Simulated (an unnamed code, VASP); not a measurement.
# InS in two plane-wave programs

One calculation is typed for both programs; each brings its own data sets. How far apart do they land? The cell is taken from a series of runs on this material, whose earlier steps may have relaxed, scaled, displaced or heated it; both programs get it as it stands.

Main program and level: unnamed code; plane waves, with VASP 6.6.1 beside it; PBEsol.

### 1. Set-up

The cell holds 4 atoms: 2 In and 2 S. Cell: a = 3.960 Å, b = 3.960 Å, c = 33.700 Å, α = 90.0°, β = 90.0°, γ = 120.0°. Vacuum lies along c.

### 2. VASP: zone-centre phonons, PBEsol, pair 1

Second derivatives magnify differences that forces hide, and they need a tight electronic threshold.

Lines of VASP's logs that name or quote its potential files are left out.

File INCAR:

```
SYSTEM = InS
PREC = Accurate
ENCUT = 500
EDIFF = 1E-08
NELM = 120
ISMEAR = 0
SIGMA = 0.01
LREAL = .FALSE.
ALGO = Normal
GGA = PS
NBANDS = 25
LORBIT = 11
LWAVE = .FALSE.
LCHARG = .FALSE.
ISIF = 2
LDIPOL = .TRUE.
IDIPOL = 3
DIPOL = 0.5 0.5 0.326
LVHAR = .TRUE.
IBRION = 8
LASPH = .TRUE.
GGA_COMPAT = .FALSE.
EFERMI = MIDGAP
NELMDL = -8
KPAR = 2
```

File POSCAR:

```
InS
1.0
    3.9595272061      0.0000000000      0.0000000000
   -1.9797636031      3.4290511475      0.0000000000
    0.0000000000      0.0000000000     33.7000000000
In S
2 2
Direct
    0.3333333333      0.6666666667      0.3677133876
    0.3333333333      0.6666666667      0.2851056035
    0.6666666667      0.3333333333      0.4009365287
    0.6666666667      0.3333333333      0.2518824624
```

File KPOINTS:

```
Automatic mesh
0
Gamma
9 9 1
0 0 0
```

The projector-augmented-wave data sets are In_d and S (PBE family, release 64).

On the command line:

```console
$ mpirun -np 2 vasp_std
```

Numbers of over 12 decimals in the logs are rounded to 6 here.

The log of the run:

```text
[banner, memory and clock lines left out]
running    2 mpi-ranks, on    1 nodes
 distrk:  each k-point on    1 cores,    2 groups
 distr:  one band on    1 cores,    1 groups

 POSCAR found type information on POSCAR InS
 POSCAR found :  2 types and       4 ions
|                                                                             |
|               ----> ADVICE to this user running VASP <----                  |
|                                                                             |
|     You enforced a specific xc type in the INCAR file but a different       |
|     [... a line on the potential file left out ...]
|     I HOPE YOU KNOW WHAT YOU ARE DOING!                                     |
|                                                                             |

 LDA part: xc-table for (Slater+PW92), standard interpolation
 POSCAR, INCAR and KPOINTS ok, starting setup
 FFT: planning ... GRIDC
 FFT: planning ... GRID_SOFT
 FFT: planning ... GRID
 WAVECAR not read
 entering main loop
       N       E                     dE             d eps       ncg     rms          rms(c)
DAV:   1     0.308690776252E+03    0.30869E+03   -0.14683E+04   640   0.113E+03
DAV:   2     0.222929212076E+02   -0.28640E+03   -0.28186E+03   735   0.291E+02
DAV:   3    -0.165350123415E+02   -0.38828E+02   -0.38590E+02   837   0.130E+02
DAV:   4    -0.174656560313E+02   -0.93064E+00   -0.92926E+00   741   0.263E+01
DAV:   5    -0.174993954151E+02   -0.33739E-01   -0.33735E-01   942   0.454E+00
DAV:   6    -0.175000834524E+02   -0.68804E-03   -0.68800E-03   904   0.551E-01
DAV:   7    -0.175001021252E+02   -0.18673E-04   -0.18673E-04   983   0.935E-02
DAV:   8    -0.175001026633E+02   -0.53808E-06   -0.53791E-06   920   0.156E-02    0.859E+00
DAV:   9    -0.167657281372E+02    0.73437E+00   -0.16919E+00   800   0.212E+01    0.569E+00
DAV:  10    -0.167513293860E+02    0.14399E-01   -0.72782E-01   872   0.615E+00    0.132E+00
DAV:  11    -0.167395842285E+02    0.11745E-01   -0.92397E-02   916   0.354E+00    0.111E+00
DAV:  12    -0.167401509226E+02   -0.56669E-03   -0.10020E-02   683   0.538E-01    0.270E-01
DAV:  13    -0.167400260798E+02    0.12484E-03   -0.14734E-03   935   0.410E-01    0.195E-01
DAV:  14    -0.167401382276E+02   -0.11215E-03   -0.55962E-04   778   0.194E-01    0.448E-02
[...]
DAV:  25    -0.167403047852E+02   -0.94263E-06   -0.21675E-08   567   0.109E-03    0.319E-04
DAV:  26    -0.167403057747E+02   -0.98948E-06   -0.14718E-08   513   0.450E-04    0.384E-04
DAV:  27    -0.167403061173E+02   -0.34259E-06   -0.18247E-09   554   0.239E-04    0.124E-04
DAV:  28    -0.167403064949E+02   -0.37755E-06   -0.40002E-09   492   0.353E-04    0.743E-05
DAV:  29    -0.167403067077E+02   -0.21286E-06   -0.22444E-09   526   0.164E-04    0.839E-05
DAV:  30    -0.167403067469E+02   -0.39179E-07    0.77048E-11   534   0.848E-05    0.281E-05
DAV:  31    -0.167403067807E+02   -0.33812E-07    0.19254E-10   476   0.664E-05    0.101E-05
DAV:  32    -0.167403067884E+02   -0.77107E-08    0.35065E-10   453   0.374E-05
   1 F= -.16740307E+02 E0= -.16740307E+02  d E =0.000000E+00
 Linear response reoptimize wavefunctions to high precision
DAV:   1    -0.167403067911E+02   -0.27080E-08    0.40733E-10   441   0.296E-05
DAV:   2    -0.167403067912E+02   -0.18190E-10    0.39820E-10   387   0.142E-05
 Linear response DOF=           4
 Linear response progress:
  Degree of freedom:   1/  4
       N       E                     dE             d eps       ncg     rms          rms(c)
RMM:   1    -0.231187814824E+00   -0.23119E+00   -0.87766E-02  2937   0.443E+00
RMM:   2    -0.233184184538E+00   -0.19964E-02   -0.18817E-02  3287   0.106E+00    0.116E-01
RMM:   3    -0.233264534292E+00   -0.80350E-04   -0.25878E-03  3744   0.344E-01    0.513E-02
[... 3 lines left out ...]
RMM:   7    -0.233089381413E+00   -0.27218E-05   -0.13732E-06  4059   0.687E-03    0.173E-03
RMM:   8    -0.233090604752E+00   -0.12233E-05    0.27813E-06  3944   0.308E-03    0.549E-04
RMM:   9    -0.233090411699E+00    0.19305E-06    0.12424E-06  4113   0.152E-03    0.468E-04
RMM:  10    -0.233090205823E+00    0.20588E-06    0.11751E-06  4068   0.788E-04    0.106E-04
RMM:  11    -0.233090290835E+00   -0.85012E-07    0.57848E-07  4214   0.425E-04    0.121E-04
RMM:  12    -0.233090148369E+00    0.14247E-06    0.17613E-07  4185   0.236E-04    0.438E-05
RMM:  13    -0.233090171561E+00   -0.23192E-07    0.15567E-07  4177   0.135E-04    0.531E-05
RMM:  14    -0.233090188397E+00   -0.16836E-07    0.45932E-08  4304   0.788E-05    0.715E-05
RMM:  15    -0.233090162523E+00    0.25874E-07    0.92407E-08  4003   0.471E-05    0.411E-05
RMM:  16    -0.233090153228E+00    0.92945E-08    0.26786E-08  4078   0.282E-05    0.296E-05
 first order change of Fermi-energy   0.67249E-05
 force on displaced ion       1 direction 1 :  -5.087  -0.000   0.000
 Linear response progress:
  Degree of freedom:   2/  4
       N       E                     dE             d eps       ncg     rms          rms(c)
RMM:   1    -0.358325081850E+00   -0.35833E+00    0.30121E-01   804   0.128E+01
RMM:   2    -0.260520981880E+00    0.97804E-01   -0.28218E-01  1019   0.676E+00    0.807E-01
RMM:   3    -0.247525246038E+00    0.12996E-01   -0.72735E-02  1128   0.230E+00    0.287E-01
RMM:   4    -0.247540144829E+00   -0.14899E-04   -0.74179E-03  1207   0.607E-01    0.239E-01
RMM:   5    -0.247421333032E+00    0.11881E-03   -0.92469E-04  1185   0.207E-01    0.194E-01
RMM:   6    -0.247266987736E+00    0.15435E-03   -0.32823E-04  1124   0.107E-01    0.860E-02
RMM:   7    -0.247249778238E+00    0.17209E-04   -0.20956E-04  1074   0.868E-02    0.223E-02
RMM:   8    -0.247232477086E+00    0.17301E-04   -0.49797E-05  1223   0.392E-02    0.124E-02
RMM:   9    -0.247227240329E+00    0.52368E-05   -0.28340E-06  1038   0.187E-02    0.121E-02
RMM:  10    -0.247243527575E+00   -0.16287E-04    0.20361E-06  1100   0.994E-03    0.546E-03
RMM:  11    -0.247253785439E+00   -0.10258E-04   -0.11435E-06  1142   0.659E-03    0.214E-03
RMM:  12    -0.247259241740E+00   -0.54563E-05    0.17286E-07  1138   0.316E-03    0.190E-03
RMM:  13    -0.247270567520E+00   -0.11326E-04   -0.15472E-06  1005   0.288E-03    0.959E-04
RMM:  14    -0.247272933627E+00   -0.23661E-05    0.57890E-07  1215   0.163E-03    0.780E-04
[...]
RMM:  19    -0.247281873070E+00   -0.16938E-06   -0.33807E-07  1162   0.186E-04    0.706E-05
RMM:  20    -0.247281579786E+00    0.29328E-06   -0.74264E-08  1204   0.131E-04    0.364E-05
RMM:  21    -0.247281429414E+00    0.15037E-06    0.14808E-08  1167   0.106E-04    0.245E-05
RMM:  22    -0.247281227963E+00    0.20145E-06   -0.60036E-09  1197   0.675E-05    0.232E-05
RMM:  23    -0.247281093775E+00    0.13419E-06    0.40064E-08  1151   0.479E-05    0.174E-05
RMM:  24    -0.247281040794E+00    0.52981E-07   -0.59570E-09  1170   0.329E-05    0.795E-06
RMM:  25    -0.247281029738E+00    0.11056E-07    0.36535E-08  1174   0.209E-05    0.346E-06
RMM:  26    -0.247281022379E+00    0.73592E-08    0.12331E-09  1215   0.112E-05    0.309E-06
 first order change of Fermi-energy   0.60269E+00
 force on displaced ion       1 direction 3 :   0.000  -0.000  -5.900
 Linear response progress:
  Degree of freedom:   3/  4
       N       E                     dE             d eps       ncg     rms          rms(c)
RMM:   1    -0.106824283177E+00   -0.10682E+00    0.14348E-02  4305   0.187E+00
RMM:   2    -0.102367103114E+00    0.44572E-02   -0.41365E-03  3313   0.636E-01    0.173E-01
RMM:   3    -0.103096640569E+00   -0.72954E-03   -0.13398E-03  3744   0.243E-01    0.600E-02
RMM:   4    -0.103349823995E+00   -0.25318E-03   -0.22352E-04  3710   0.922E-02    0.216E-02
RMM:   5    -0.103438185804E+00   -0.88362E-04   -0.23622E-05  3932   0.312E-02    0.974E-03
RMM:   6    -0.103432193866E+00    0.59919E-05   -0.19742E-06  3959   0.922E-03    0.420E-03
RMM:   7    -0.103435729370E+00   -0.35355E-05   -0.15296E-06  3889   0.347E-03    0.129E-03
RMM:   8    -0.103441028651E+00   -0.52993E-05    0.57268E-08  4003   0.133E-03    0.505E-04
RMM:   9    -0.103441104583E+00   -0.75932E-07    0.85511E-07  4289   0.468E-04    0.281E-04
RMM:  10    -0.103440182349E+00    0.92223E-06   -0.15708E-08  3956   0.222E-04    0.637E-05
RMM:  11    -0.103440294966E+00   -0.11262E-06   -0.57341E-07  4129   0.836E-05    0.285E-05
RMM:  12    -0.103440271763E+00    0.23203E-07    0.52682E-08  4374   0.297E-05    0.606E-05
RMM:  13    -0.103440278002E+00   -0.62391E-08   -0.22046E-08  3820   0.180E-05    0.200E-05
 first order change of Fermi-energy  -0.66296E-05
 force on displaced ion       3 direction 1 :  -5.413  -0.001  -0.000
 Linear response progress:
  Degree of freedom:   4/  4
       N       E                     dE             d eps       ncg     rms          rms(c)
RMM:   1    -0.204572017185E+00   -0.20457E+00   -0.30567E-01  1199   0.623E+00
RMM:   2    -0.137576784865E+00    0.66995E-01   -0.15655E-01   954   0.342E+00    0.345E-01
RMM:   3    -0.127594138801E+00    0.99826E-02   -0.79410E-03  1016   0.137E+00    0.897E-02
[... 11 lines left out ...]
RMM:  15    -0.128571584458E+00   -0.12579E-08   -0.29947E-06  1059   0.913E-04    0.408E-03
RMM:  16    -0.128575189388E+00   -0.36049E-05   -0.68455E-07  1138   0.992E-04    0.305E-03
RMM:  17    -0.128584101648E+00   -0.89123E-05    0.17589E-06  1552   0.374E-03    0.360E-03
 first order change of Fermi-energy  -0.58813E+00
 force on displaced ion       3 direction 3 :  -0.000  -0.000  -8.632
 Linear response finished
```

Hardware: 2 MPI ranks of Intel Xeon Platinum 8488C (Sapphire Rapids), shared host.

OUTCAR, selected parts (step 2):

```text
ion  position               nearest neighbor table
   1  0.333  0.667  0.368-   3 2.55   3 2.55   3 2.55   2 2.78
   2  0.333  0.667  0.285-   4 2.55   4 2.55   4 2.55   1 2.78
   3  0.667  0.333  0.401-   1 2.55   1 2.55   1 2.55
   4  0.667  0.333  0.252-   2 2.55   2 2.55   2 2.55

  LATTYP: Found a hexagonal cell.
 ALAT       =     3.9595272061
 C/A-ratio  =     8.5111171728

 Subroutine GETGRP returns: Found 12 space group operations
 (whereof  6 operations were pure point group operations)

The static configuration has the point symmetry C_3v.
 The point group associated with its full space group is D_3h.

 Found     12 irreducible k-points:

   k-points           NKPTS =     12   k-points in BZ     NKDIM =     12   number of bands    NBANDS=     25

   dimension x,y,z NGX =    30 NGY =   30 NGZ =  250
   dimension x,y,z NGXF=    60 NGYF=   60 NGZF=  500

   ENCUT  =  500.0 eV  36.75 Ry    6.06 a.u.   7.22  7.22 61.44*2*pi/ulx,y,z

   NELECT =      38.0000    total number of electrons

 k-points in reciprocal lattice and weights: Automatic mesh
   0.00000000  0.00000000  0.00000000       0.012
   0.11111111  0.00000000  0.00000000       0.074
   0.22222222  0.00000000  0.00000000       0.074
   0.33333333 -0.00000000  0.00000000       0.074
   0.44444444  0.00000000  0.00000000       0.074
   0.11111111  0.11111111  0.00000000       0.074
   0.22222222  0.11111111  0.00000000       0.148
   0.33333333  0.11111111  0.00000000       0.148
   0.44444444  0.11111111  0.00000000       0.074
   0.22222222  0.22222222  0.00000000       0.074
   0.33333333  0.22222222  0.00000000       0.148
   0.33333333  0.33333333  0.00000000       0.025

 dipolmoment           0.000000      0.000000     -0.000001 electrons x Angstroem

 average (electrostatic) potential at core
       1-104.1131       2-104.1131       3 -94.5909       4 -94.5909

  Total       -1.8427743     -1.8427743     -0.0211101      0.0000000      0.0000000      0.0000000
  in kB       -6.4526117     -6.4526117     -0.0739185      0.0000000      0.0000000      0.0000000
  external PRESSURE =      -4.3263807 kB  Pullay stress =       0.0000000 kB

  energy-cutoff  :      500.00
  volume of cell :      457.56
      direct lattice vectors                 reciprocal lattice vectors
     3.959527206  0.000000000  0.000000000     0.252555406  0.145812931  0.000000000
    -1.979763603  3.429051148  0.000000000     0.000000000  0.291625863  0.000000000
     0.000000000  0.000000000 33.700000000     0.000000000  0.000000000  0.029673591

 POSITION                                       TOTAL-FORCE (eV/Angst)
 -----------------------------------------------------------------------------------
     -0.00000      2.28603     12.39194        -0.000000     -0.000000     -0.012336
     -0.00000      2.28603      9.60806         0.000000     -0.000000      0.012336
      1.97976      1.14302     13.51156        -0.000000      0.000000      0.010354
      1.97976      1.14302      8.48844         0.000000      0.000000     -0.010354
 -----------------------------------------------------------------------------------
    total drift:                               -0.000001     -0.000000     -0.000155

 Eigenvectors and eigenvalues of the dynamical matrix
 ----------------------------------------------------

   1 f  =    9.282434 THz    58.323250 2PiTHz  309.628654 cm-1    38.389043 meV
             X         Y         Z           dx          dy          dz
     -0.000000  2.286034 12.391941    -0.000000   -0.000000   -0.105757
     -0.000000  2.286034  9.608059    -0.000000   -0.000000   -0.105757
      1.979764  1.143017 13.511561    -0.000000    0.000000    0.699153
      1.979764  1.143017  8.488439     0.000000    0.000000    0.699153

   2 f  =    8.104726 THz    50.923492 2PiTHz  270.344544 cm-1    33.518437 meV
             X         Y         Z           dx          dy          dz
     -0.000000  2.286034 12.391941    -0.000000    0.000000   -0.424151
     -0.000000  2.286034  9.608059    -0.000000    0.000000    0.424151
      1.979764  1.143017 13.511561     0.000000    0.000000    0.565770
      1.979764  1.143017  8.488439     0.000000   -0.000000   -0.565770

   3 f  =    7.199724 THz    45.237199 2PiTHz  240.156935 cm-1    29.775652 meV
             X         Y         Z           dx          dy          dz
     -0.000000  2.286034 12.391941     0.139002   -0.297279   -0.000000
     -0.000000  2.286034  9.608059     0.139002   -0.297279   -0.000000
      1.979764  1.143017 13.511561    -0.265296    0.567382    0.000000
      1.979764  1.143017  8.488439    -0.265296    0.567382   -0.000000

   4 f  =    7.199724 THz    45.237199 2PiTHz  240.156935 cm-1    29.775652 meV
             X         Y         Z           dx          dy          dz
     -0.000000  2.286034 12.391941    -0.297279   -0.139002    0.000000
     -0.000000  2.286034  9.608059    -0.297279   -0.139002   -0.000000
      1.979764  1.143017 13.511561     0.567382    0.265296   -0.000000
      1.979764  1.143017  8.488439     0.567382    0.265296    0.000000

   5 f  =    7.142205 THz    44.875798 2PiTHz  238.238318 cm-1    29.537774 meV
             X         Y         Z           dx          dy          dz
     -0.000000  2.286034 12.391941    -0.128660    0.275161   -0.000000
     -0.000000  2.286034  9.608059     0.128660   -0.275161   -0.000000
      1.979764  1.143017 13.511561     0.270463   -0.578432    0.000000
      1.979764  1.143017  8.488439    -0.270463    0.578432   -0.000000

   6 f  =    7.142205 THz    44.875798 2PiTHz  238.238318 cm-1    29.537774 meV
             X         Y         Z           dx          dy          dz
     -0.000000  2.286034 12.391941    -0.275161   -0.128660   -0.000000
     -0.000000  2.286034  9.608059     0.275161    0.128660    0.000000
      1.979764  1.143017 13.511561     0.578432    0.270463    0.000000
      1.979764  1.143017  8.488439    -0.578432   -0.270463   -0.000000

   7 f  =    3.918728 THz    24.622092 2PiTHz  130.714683 cm-1    16.206548 meV
             X         Y         Z           dx          dy          dz
     -0.000000  2.286034 12.391941     0.000000    0.000000   -0.565770
     -0.000000  2.286034  9.608059     0.000000   -0.000000    0.565770
      1.979764  1.143017 13.511561     0.000000   -0.000000   -0.424151
      1.979764  1.143017  8.488439    -0.000000    0.000000    0.424151

   8 f  =    1.149593 THz     7.223109 2PiTHz   38.346311 cm-1     4.754335 meV
             X         Y         Z           dx          dy          dz
     -0.000000  2.286034 12.391941     0.270473   -0.578427   -0.000000
     -0.000000  2.286034  9.608059    -0.270473    0.578427    0.000000
      1.979764  1.143017 13.511561     0.128664   -0.275159   -0.000000
      1.979764  1.143017  8.488439    -0.128664    0.275159    0.000000

   9 f  =    1.149593 THz     7.223109 2PiTHz   38.346311 cm-1     4.754335 meV
             X         Y         Z           dx          dy          dz
     -0.000000  2.286034 12.391941    -0.578427   -0.270473   -0.000000
     -0.000000  2.286034  9.608059     0.578427    0.270473   -0.000000
      1.979764  1.143017 13.511561    -0.275159   -0.128664   -0.000000
      1.979764  1.143017  8.488439     0.275159    0.128664    0.000000

  10 f/i=    0.025450 THz     0.159908 2PiTHz    0.848926 cm-1     0.105253 meV
             X         Y         Z           dx          dy          dz
     -0.000000  2.286034 12.391941     0.480805    0.401411   -0.000000
     -0.000000  2.286034  9.608059     0.480805    0.401411   -0.000000
      1.979764  1.143017 13.511561     0.251917    0.210319   -0.000000
      1.979764  1.143017  8.488439     0.251917    0.210319    0.000000

  11 f/i=    0.025450 THz     0.159908 2PiTHz    0.848926 cm-1     0.105253 meV
             X         Y         Z           dx          dy          dz
     -0.000000  2.286034 12.391941    -0.401411    0.480805   -0.000000
     -0.000000  2.286034  9.608059    -0.401411    0.480805   -0.000000
      1.979764  1.143017 13.511561    -0.210319    0.251917   -0.000000
      1.979764  1.143017  8.488439    -0.210319    0.251917    0.000000

  12 f/i=    3.242140 THz    20.370966 2PiTHz  108.146147 cm-1    13.408407 meV
             X         Y         Z           dx          dy          dz
     -0.000000  2.286034 12.391941    -0.000000    0.000000    0.699153
     -0.000000  2.286034  9.608059    -0.000000    0.000000    0.699153
      1.979764  1.143017 13.511561    -0.000000    0.000000    0.105757
      1.979764  1.143017  8.488439    -0.000000    0.000000    0.105757

 ELASTIC MODULI CONTR FROM IONIC RELAXATION (kBar)
 Direction    XX          YY          ZZ          XY          YZ          ZX
 --------------------------------------------------------------------------------
 XX        -111.7947    -72.4233   -130.0190      0.0000     -0.0000      0.0000
 YY         -72.4233   -111.7947   -130.0190      0.0000     -0.0000      0.0000
 ZZ        -130.0190   -130.0190   -322.3229      0.0000     -0.0000      0.0000
 XY           0.0000      0.0000      0.0000    -19.6857      0.0000      0.0000
 YZ          -0.0000     -0.0000     -0.0000      0.0000    -73.3264      0.0000
 ZX           0.0000      0.0000      0.0000     -0.0000      0.0000    -83.7150
 --------------------------------------------------------------------------------

 vacuum level on the upper side and lower side of the slab         2.352         2.352
```

The gap is read on the k-mesh alone, so it is an upper bound where the band edges lie off the mesh. Energies printed during the response cycles are not total energies of the cell. The PAW data sets were made with PBE, which is usual practice but a small mismatch for other functionals.

### Going back: the dipole correction in a response run

The input of VASP's phonon run in step 2 combines linear response (IBRION = 8) with the dipole correction (LDIPOL). VASP doesn't warn of that, but in this version the combination can spoil the modes that move atoms along the normal. The modes show it: a free slab can be moved in any direction at no cost, so three of them must be zero, yet only two lie within 10 cm⁻¹ of zero.

The rerun leaves the dipole correction out. Changes to INCAR:

```diff
-LDIPOL = .TRUE.
-IDIPOL = 3
-DIPOL = 0.5 0.5 0.326
-LVHAR = .TRUE.
```

VASP rounds the bands to 28 for these ranks. Before and after:

| run | LDIPOL |
| --- | --- |
| first run | on |
| rerun | off |
| finite displacements | on |

The modes in cm⁻¹, with imaginary ones negative and each column sorted, so that a row need not be the same vibration throughout:

| no. | first run | rerun | finite displacements |
| --- | --- | --- | --- |
| 1 | -108.1 | -0.8 | -0.3 |
| 2 | -0.8 | -0.8 | -0.3 |
| 3 | -0.8 | -0.4 | -0.2 |
| 4 | 38.3 | 38.3 | 40.8 |
| 5 | 38.3 | 38.3 | 40.8 |
| 6 | 130.7 | 132.7 | 132.9 |
| 7 | 238.2 | 238.2 | 238.4 |
| 8 | 238.2 | 238.2 | 238.4 |
| 9 | 240.2 | 240.2 | 240.4 |
| 10 | 240.2 | 240.2 | 240.4 |
| 11 | 270.3 | 260.9 | 261.8 |
| 12 | 309.6 | 270.9 | 270.9 |

Finite displacements (IBRION = 6) are an independent check, and do work with the dipole correction. Row by row, the rerun and that check differ by at most 2.5 cm⁻¹. The first run was on 2 MPI ranks of Intel Xeon Platinum 8488C (Sapphire Rapids), shared host. The new runs used another build of VASP 6.6.1, on 8 MPI ranks of AMD EPYC (Zen 3) in a virtual machine, shared host.

Row by row, the first run and the rerun differ most at no. 1 (-108.1 against -0.8 cm⁻¹), no. 11 (270.3 against 260.9 cm⁻¹) and no. 12 (309.6 against 270.9 cm⁻¹). These values supersede the first ones. Other numbers and conclusions above still rest on the first settings, and may be off too.

(Continued in part 2 of 2.)

[Lines on the potential files, build, host, timing and source positions are cut from VASP's logs without a mark.]

[Logs are printed without paths, hosts, clocks, repeated set-up lines and the standing remarks that a program may print on its own settings, such as how far it seeks lower states.]

[Hosts, paths, dates, database ids (printed as entryN), source tags and the programs' standing remarks are cut or masked in the printed files.]

[VASP runs that did not converge can be left out without a line of their own.]
